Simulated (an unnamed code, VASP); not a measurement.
**Cross-check of Te2Mo between VASP and the unnamed code**

Aim: how closely do two programs agree when they are given the same cell, functional and k mesh? The cell is taken from a series of runs on this material, whose earlier steps may have relaxed, scaled, displaced or heated it; both programs get it as it stands.

Method: plane waves, with VASP 6.6.1 beside it; G0W0 gap at PBE, in the unnamed code.

## 1. The starting structure

Symmetry: P6_3/mmc, No. 194, hexagonal system. Conventional cell: a = 3.518 Å, b = 3.518 Å, c = 14.113 Å, α = 90.00°, β = 90.00°, γ = 120.00°. Nearest to Te lie 3 Mo at 2.73 Å. Nearest to Mo lie 6 Te at 2.73 Å. Farther neighbours and most contacts between anions are not listed.

## 2. VASP: G0W0 gap, PBE

Quasiparticle shifts depend on high empty states and on the cores, so they are the hardest test of two PAW sets.

Lines of VASP's logs that name or quote its potential files are left out.

The run reads the wave functions of an earlier VASP run, which isn't shown here.

Contents of INCAR:

```
SYSTEM = Te2Mo
PREC = Accurate
ENCUT = 370
ISMEAR = 0
SIGMA = 0.01
LREAL = .FALSE.
GGA = PE
NBANDS = 592
LASPH = .TRUE.
ALGO = EVGW0
NELMGW = 1
ENCUTGW = 140
NOMEGA = 64
PRECFOCK = Fast
NBANDSGW = 48
LWAVE = .FALSE.
LCHARG = .FALSE.
```

Contents of POSCAR:

```
Te2Mo
1.0
    3.5182000000      0.0000000000      0.0000000000
   -1.7591000000      3.0468505756      0.0000000000
    0.0000000000      0.0000000000     14.1133360000
Te Mo
4 2
Direct
    0.3333333333      0.6666666667      0.6212835473
    0.6666666667      0.3333333333      0.1212835473
    0.3333333333      0.6666666667      0.8787164527
    0.6666666667      0.3333333333      0.3787164527
    0.3333333333      0.6666666667      0.2500000000
    0.6666666667      0.3333333333      0.7500000000
```

Contents of KPOINTS:

```
Automatic mesh
0
Gamma
6 6 2
0 0 0
```

PAW data sets: Te_GW and Mo_sv_GW (PBE family, release 64).

On the command line:

```console
> mpirun -np 16 vasp_std
```

Numbers of over 12 decimals in the logs are rounded to 6 here.

The program printed:

```text
[banner, memory and clock lines left out]
running   16 mpi-ranks, on    1 nodes
 distrk:  each k-point on   16 cores,    1 groups
 distr:  one band on    1 cores,   16 groups

 POSCAR found type information on POSCAR TeMo
 POSCAR found :  2 types and       6 ions
|                                                                             |
|           W    W    AA    RRRRR   N    N  II  N    N   GGGG   !!!           |
|           W    W   A  A   R    R  NN   N  II  NN   N  G    G  !!!           |
|           W    W  A    A  R    R  N N  N  II  N N  N  G       !!!           |
|           W WW W  AAAAAA  RRRRR   N  N N  II  N  N N  G  GGG   !            |
|           WW  WW  A    A  R   R   N   NN  II  N   NN  G    G                |
|           W    W  A    A  R    R  N    N  II  N    N   GGGG   !!!           |
|                                                                             |
|     For optimal performance we recommend to set                             |
|       NCORE = 2 up to number-of-cores-per-socket                            |
|     NCORE specifies how many cores store one orbital (NPAR=cpu/NCORE).      |
|     This setting can greatly improve the performance of VASP for DFT.       |
|     The default, NCORE=1 might be grossly inefficient on modern             |
|     multi-core architectures or massively parallel machines. Do your [...]  |
|     Unfortunately you need to use the default for GW and RPA                |
|     calculations (for HF NCORE is supported but not extensively tested      |
|     yet).                                                                   |
|                                                                             |

|                                                                             |
|           W    W    AA    RRRRR   N    N  II  N    N   GGGG   !!!           |
|           W    W   A  A   R    R  NN   N  II  NN   N  G    G  !!!           |
|           W    W  A    A  R    R  N N  N  II  N N  N  G       !!!           |
|           W WW W  AAAAAA  RRRRR   N  N N  II  N  N N  G  GGG   !            |
|           WW  WW  A    A  R   R   N   NN  II  N   NN  G    G                |
|           W    W  A    A  R    R  N    N  II  N    N   GGGG   !!!           |
|                                                                             |
|     The default for ENCUTGWSOFT is different in this version of VASP.       |
|     please manually set ENCUTGWSOFT =140 in the INCAR file.                 |
|                                                                             |

 LDA part: xc-table for (Slater+PW92), standard interpolation
 found WAVECAR, reading the header
 POSCAR, INCAR and KPOINTS ok, starting setup
 FFT: planning ... GRIDC
 FFT: planning ... GRID_SOFT
 FFT: planning ... GRID
 reading WAVECAR
 the WAVECAR file was read successfully
 initial charge from wavefunction

 The Fermi energy was updated, please check that it is located mid-gap
 values below the HOMO (VB) or above the LUMO (CB) will cause erroneous energies
 E-fermi :   8.3699

 calculate exact exchange contribution
 the WAVEDER file was read successfully
|                                                                             |
|           W    W    AA    RRRRR   N    N  II  N    N   GGGG   !!!           |
|           W    W   A  A   R    R  NN   N  II  NN   N  G    G  !!!           |
|           W    W  A    A  R    R  N N  N  II  N N  N  G       !!!           |
|           W WW W  AAAAAA  RRRRR   N  N N  II  N  N N  G  GGG   !            |
|           WW  WW  A    A  R   R   N   NN  II  N   NN  G    G                |
|           W    W  A    A  R    R  N    N  II  N    N   GGGG   !!!           |
|                                                                             |
|     Automatic setting of frequency mesh for GW failed. Frequency mesh       |
|     properly not suitable for determining QP energies. Consider             |
|     increasing number of kpoints.                                           |
|                                                                             |

energies w=
    0.000    0.000    0.669    0.000    1.336    0.000    2.000    0.000
    2.660    0.000    3.314    0.000    3.962    0.000    4.602    0.000
    5.235    0.000    5.859    0.000    6.474    0.000    7.081    0.000
    7.680    0.000    8.271    0.000    8.854    0.000    9.431    0.000
   10.001    0.000   10.567    0.000   11.128    0.000   11.685    0.000
   12.241    0.000   12.795    0.000   13.349    0.000   13.905    0.000
   14.464    0.000   15.026    0.000   15.594    0.000   16.170    0.000
   16.754    0.000   17.349    0.000   17.956    0.000   18.579    0.000
   19.219    0.000   19.879    0.000   20.561    0.000   21.270    0.000
   22.008    0.000   22.781    0.000   23.592    0.000   24.447    0.000
   25.352    0.000   26.315    0.000   27.343    0.000   28.447    0.000
   29.638    0.000   30.931    0.000   32.342    0.000   33.892    0.000
   35.605    0.000   37.513    0.000   39.655    0.000   42.082    0.000
   44.855    0.000   48.061    0.000   51.812    0.000   56.262    0.000
   61.630    0.000   68.230    0.000   76.540    0.000   87.317    0.000
  101.832    0.000  122.412    0.000  153.801    0.000  207.420    0.000
 responsefunction array rank=     592
 LDA part: xc-table for (Slater+PW92), standard interpolation

 allocating   4 responsefunctions rank=   592
 shmem allocating  64 responsefunctions rank=   592
 response function shared by NCSHMEM nodes    1
 Doing            4  frequencies on each core in blocks of           64
NQ=   1    0.0000    0.0000    0.0000,
|.........|.........|.........|.........|.........|.........|.........|.........
 performed       2914000 updates of chi_q(r,r)
 total number of BLAS operations       7338.67 Gflops
NQ=   2    0.1667    0.0000    0.0000,
|.........|.........|.........|.........|.........|.........|.........|.........
 performed       8443000 updates of chi_q(r,r)
 total number of BLAS operations      22321.17 Gflops
NQ=   3    0.3333   -0.0000    0.0000,
|.........|.........|.........|.........|.........|.........|.........|.........
 performed      13972000 updates of chi_q(r,r)
 total number of BLAS operations      36793.24 Gflops
NQ=   4    0.5000    0.0000    0.0000,
|.........|.........|.........|.........|.........|.........|.........|.........
 performed      18023000 updates of chi_q(r,r)
 total number of BLAS operations      47471.93 Gflops
NQ=   5    0.1667    0.1667    0.0000,
|.........|.........|.........|.........|.........|.........|.........|.........
 performed      23552000 updates of chi_q(r,r)
 total number of BLAS operations      61893.44 Gflops
NQ=   6    0.3333    0.1667    0.0000,
|.........|.........|.........|.........|.........|.........|.........|.........
 performed      29763000 updates of chi_q(r,r)
 total number of BLAS operations      77811.31 Gflops
NQ=   7    0.3333    0.3333    0.0000,
|.........|.........|.........|.........|.........|.........|.........|.........
 performed      33246000 updates of chi_q(r,r)
 total number of BLAS operations      86674.92 Gflops
NQ=   8    0.0000    0.0000    0.5000,
|.........|.........|.........|.........|.........|.........|.........|.........
 performed      36160000 updates of chi_q(r,r)
 total number of BLAS operations      94519.10 Gflops
NQ=   9    0.1667    0.0000    0.5000,
|.........|.........|.........|.........|.........|.........|.........|.........
 performed      41689000 updates of chi_q(r,r)
 total number of BLAS operations     109708.26 Gflops
NQ=  10    0.3333   -0.0000    0.5000,
|.........|.........|.........|.........|.........|.........|.........|.........
 performed      47218000 updates of chi_q(r,r)
 total number of BLAS operations     123978.62 Gflops
NQ=  11    0.5000    0.0000    0.5000,
|.........|.........|.........|.........|.........|.........|.........|.........
 performed      51269000 updates of chi_q(r,r)
 total number of BLAS operations     134288.48 Gflops
NQ=  12    0.1667    0.1667    0.5000,
|.........|.........|.........|.........|.........|.........|.........|.........
 performed      56798000 updates of chi_q(r,r)
 total number of BLAS operations     148760.54 Gflops
NQ=  13    0.3333    0.1667    0.5000,
|.........|.........|.........|.........|.........|.........|.........|.........
 performed      63009000 updates of chi_q(r,r)
 total number of BLAS operations     163900.69 Gflops
NQ=  14    0.3333    0.3333    0.5000,
|.........|.........|.........|.........|.........|.........|.........|.........
 performed      66492000 updates of chi_q(r,r)
 total number of BLAS operations     172953.89 Gflops
 resolving degeneracies of screened two electron integrals

 calculate QP shifts <psi_nk| G(iteration)W_0 |psi_nk>: iteration 1
 entering main loop
```

From OUTCAR (step 2):

```text
ion  position               nearest neighbor table
   1  0.333  0.667  0.621-   6 2.73   6 2.73   6 2.73   3 3.63
   2  0.667  0.333  0.121-   5 2.73   5 2.73   5 2.73   4 3.63
   3  0.333  0.667  0.879-   6 2.73   6 2.73   6 2.73   1 3.63
   4  0.667  0.333  0.379-   5 2.73   5 2.73   5 2.73   2 3.63
   5  0.333  0.667  0.250-   2 2.73   4 2.73   2 2.73   4 2.73   2 2.73   4 2.73
   6  0.667  0.333  0.750-   1 2.73   3 2.73   1 2.73   3 2.73   1 2.73   3 2.73

  LATTYP: Found a hexagonal cell.
 ALAT       =     3.5182000000
 C/A-ratio  =     4.0115218009

 Subroutine GETGRP returns: Found 24 space group operations
 (whereof 12 operations were pure point group operations)

The static configuration has the point symmetry D_3d.
 The point group associated with its full space group is D_6h.

 Found     14 irreducible k-points:

   k-points           NKPTS =     14   k-points in BZ     NKDIM =     72   number of bands    NBANDS=    592

   dimension x,y,z NGX =    24 NGY =   24 NGZ =   90
   dimension x,y,z NGXF=    48 NGYF=   48 NGZF=  180

   ENCUT  =  370.0 eV  27.19 Ry    5.21 a.u.   5.52  5.52 22.14*2*pi/ulx,y,z

   NELECT =      52.0000    total number of electrons

  energy-cutoff  :      370.00
  volume of cell :      151.29
      direct lattice vectors                 reciprocal lattice vectors
     3.518200000  0.000000000  0.000000000     0.284236257  0.164103880  0.000000000
    -1.759100000  3.046850576  0.000000000     0.000000000  0.328207759  0.000000000
     0.000000000  0.000000000 14.113336000     0.000000000  0.000000000  0.070854970

 k-points in reciprocal lattice and weights: Automatic mesh
   0.00000000  0.00000000  0.00000000       0.014
   0.16666667  0.00000000  0.00000000       0.083
   0.33333333 -0.00000000  0.00000000       0.083
   0.50000000  0.00000000  0.00000000       0.042
   0.16666667  0.16666667  0.00000000       0.083
   0.33333333  0.16666667  0.00000000       0.167
   0.33333333  0.33333333  0.00000000       0.028
   0.00000000  0.00000000  0.50000000       0.014
   0.16666667  0.00000000  0.50000000       0.083
[...]
0.33333333  0.16666667  0.50000000       0.167
   0.33333333  0.33333333  0.50000000       0.028

 E-fermi :   8.3699

 QP shifts <psi_nk| G(iteration)W_0 |psi_nk>: iteration 1
 for sc-GW calculations column KS-energies equals QP-energies in previous step
 and V_xc(KS)=  KS-energies - (<T + V_ion + V_H > + <T+V_H+V_ion>^1  + <V_x>^1)
 k-point   1 :       0.0000    0.0000    0.0000
  band No.  KS-energies  QP-energies   sigma(KS)   V_xc(KS)     V^pw_x(r,r')   Z            occupation Imag(sigma)
    ...
     23       7.0121       6.9840     -15.7823     -15.7441     -16.5870       0.7339       2.0000       0.1594
     24       7.0121       6.9840     -15.7823     -15.7441     -16.5870       0.7339       2.0000       0.1594
     25       7.5615       7.0622     -11.8484     -11.1996     -12.7824       0.7695       2.0000       0.1465
     26       7.9383       7.9149     -15.3560     -15.3239     -15.6465       0.7294       2.0000       0.1087
     27      10.8958      11.0590     -12.5201     -12.7359      -8.5753       0.7564       0.0000      -0.2596
     28      10.8958      11.0590     -12.5201     -12.7359      -8.5753       0.7564       0.0000      -0.2596
     29      11.0201      11.1736     -12.4369     -12.6394      -8.4287       0.7579       0.0000      -0.2692
     30      11.0201      11.1736     -12.4369     -12.6394      -8.4287       0.7579       0.0000      -0.2692
    ...

 k-point   2 :       0.1667    0.0000    0.0000
  band No.  KS-energies  QP-energies   sigma(KS)   V_xc(KS)     V^pw_x(r,r')   Z            occupation Imag(sigma)
    ...
     23       6.7739       6.4491     -13.1472     -12.7161     -14.1936       0.7536       2.0000       0.1725
     24       6.9932       6.9426     -14.9373     -14.8676     -15.7942       0.7269       2.0000       0.1816
     25       7.5300       7.4782     -15.0309     -14.9599     -15.5974       0.7301       2.0000       0.1380
     26       7.6615       7.1917     -11.8582     -11.2488     -12.7142       0.7709       2.0000       0.1374
     27       9.7645       9.9796     -13.2339     -13.5223      -9.3940       0.7462       0.0000      -0.2359
     28      10.0428      10.3524     -13.6596     -14.0722      -9.7737       0.7505       0.0000      -0.2247
     29      10.0507      10.2743     -13.6501     -13.9520      -9.6437       0.7409       0.0000      -0.2667
     30      10.2955      10.5859     -13.7767     -14.1644      -9.8256       0.7492       0.0000      -0.2367
    ...

 k-point   3 :       0.3333   -0.0000    0.0000
  band No.  KS-energies  QP-energies   sigma(KS)   V_xc(KS)     V^pw_x(r,r')   Z            occupation Imag(sigma)
    ...
     23       6.7174       6.6140     -14.3276     -14.1863     -15.3208       0.7317       2.0000       0.2024
     24       6.9310       6.8316     -14.4842     -14.3485     -15.3853       0.7324       2.0000       0.1833
     25       7.1419       6.8994     -13.7024     -13.3765     -14.6814       0.7442       2.0000       0.1720
     26       7.2778       7.0803     -14.1148     -13.8489     -14.9793       0.7429       2.0000       0.1615
     27       9.0955       9.4208     -14.7407     -15.1879     -10.9129       0.7276       0.0000      -0.2159
     28       9.4981       9.7890     -14.7407     -15.1392     -10.9837       0.7303       0.0000      -0.2258
     29       9.6701       9.9929     -15.0034     -15.4474     -10.8800       0.7272       0.0000      -0.2636
     30       9.7140       9.9869     -14.6039     -14.9762     -10.7672       0.7329       0.0000      -0.2401
    ...

 k-point   4 :       0.5000    0.0000    0.0000
  band No.  KS-energies  QP-energies   sigma(KS)   V_xc(KS)     V^pw_x(r,r')   Z            occupation Imag(sigma)
    ...
     23       6.9988       6.7044     -12.8610     -12.4687     -13.7322       0.7504       2.0000       0.1644
     24       7.0402       6.8712     -13.8970     -13.6683     -14.7255       0.7392       2.0000       0.1678
     25       7.4331       7.0402     -12.2680     -11.7528     -13.1222       0.7625       2.0000       0.1469
     26       7.7030       7.3487     -12.6922     -12.2269     -13.4153       0.7614       2.0000       0.1332
     27       9.2791       9.7370     -16.7389     -17.3834     -12.7936       0.7104       0.0000      -0.2335
     28       9.3320       9.7738     -16.5202     -17.1406     -12.5338       0.7123       0.0000      -0.2386
     29       9.4492       9.8511     -15.7712     -16.3319     -11.5557       0.7168       0.0000      -0.2634
     30       9.7830      10.2008     -16.3389     -16.9243     -11.8551       0.7136       0.0000      -0.3040
    ...

[... 4 further parts left out ...]
```

## Correction: the frequency grid was too coarse

The log of VASP's run of step 2 holds a warning that should have been acted on:

```text
 -----------------------------------------------------------------------------
|                                                                             |
|           W    W    AA    RRRRR   N    N  II  N    N   GGGG   !!!           |
|           W    W   A  A   R    R  NN   N  II  NN   N  G    G  !!!           |
|           W    W  A    A  R    R  N N  N  II  N N  N  G       !!!           |
|           W WW W  AAAAAA  RRRRR   N  N N  II  N  N N  G  GGG   !            |
|           WW  WW  A    A  R   R   N   NN  II  N   NN  G    G                |
|           W    W  A    A  R    R  N    N  II  N    N   GGGG   !!!           |
|                                                                             |
|     Automatic setting of frequency mesh for GW failed. Frequency mesh       |
|     properly not suitable for determining QP energies. Consider             |
|     increasing number of kpoints.                                           |
|                                                                             |
 -----------------------------------------------------------------------------
```

The input set NOMEGA = 64 and nothing else about the grid, which reaches 207 eV with a spacing of 0.57 eV near 10 eV. Its first step, 0.67 eV, is too large beside a starting gap of 0.86 eV. The warning suggests more k points, but the grid itself can be refined on the same mesh. A coarse grid also brings a wide broadening, because the default CSHIFT goes as OMEGAMAX/NOMEGA, and that shifts the quasiparticle levels.

The rerun takes more frequencies, sets the end of the grid's dense part (OMEGAMAX), and fixes CSHIFT so that grid and broadening can be tested one at a time. After a fresh ground state and empty bands, the GW step runs with these changes:

```diff
-NOMEGA = 64
+NOMEGA = 384
+MAXMEM = 1400
+OMEGAMAX = 30
+CSHIFT = 0.2
```

MAXMEM only caps each rank's memory. Started by `mpirun -np 16 vasp_std`, it gives these band edges in OUTCAR:

```text
 k-point   7 :       0.3333    0.3333    0.0000
  band No.  KS-energies  QP-energies   sigma(KS)   V_xc(KS)     V^pw_x(r,r')   Z            occupation Imag(sigma)
    ...
     26       7.9346       7.9725     -15.5105     -15.5640     -15.6710       0.7097       2.0000       0.0047
    ...
 k-point   5 :       0.1667    0.1667    0.0000
  band No.  KS-energies  QP-energies   sigma(KS)   V_xc(KS)     V^pw_x(r,r')   Z            occupation Imag(sigma)
    ...
     27       8.8015       8.9665     -13.5758     -13.8017     -10.0823       0.7300       0.0000      -0.0525
```

One finer run alone wouldn't show convergence, so it is part of a series:

| run | NOMEGA | OMEGAMAX (eV) | CSHIFT (eV) | spacing near 10 eV (eV) | grid warning | gap (eV) |
| --- | --- | --- | --- | --- | --- | --- |
| first run | 64 | default | default | 0.57 | yes | 1.070 |
| the same again | 64 | default | default | 0.57 | yes | 1.070 |
| test | 192 | 30 | 0.4 | 0.30 | no | 1.009 |
| test | 192 | 30 | 0.2 | 0.30 | no | 0.998 |
| rerun | 384 | 30 | 0.2 | 0.15 | no | 0.994 |

Doubling the grid from 192 to 384 points moves the gap by 5 meV, and the warning is gone. Halving the broadening from 0.4 to 0.2 eV moves it by 11 meV. The rerun is thus converged in the frequency integration to about 0.02 eV. Differences are taken before rounding. The first run was on 16 MPI ranks of AMD EPYC 7R43 (Zen 3), shared host. The new runs used another build of VASP 6.6.1, on 16 MPI ranks of AMD EPYC (Zen 4) in a virtual machine, shared host.

The quasiparticle gap on this mesh is 0.99 eV, not 1.07 eV: the first grid put it 0.08 eV (8 %) too high. The smallest direct gap goes from 1.42 to 1.33 eV. Anything else that rests on VASP's first quasiparticle levels still carries the first grid's error. The reruns keep the bands, response cutoff and k mesh of the first, so they say nothing about convergence in those.

[end of part 1 of 2]

[Lines on the potential files, build, host, timing and source positions are cut from VASP's logs without a mark.]

[Logs are printed without paths, hosts, clocks, repeated set-up lines and the standing remarks that a program may print on its own settings, such as how far it seeks lower states.]

[Hosts, paths, dates, database ids (printed as entryN), source tags and the programs' standing remarks are cut or masked in the printed files.]
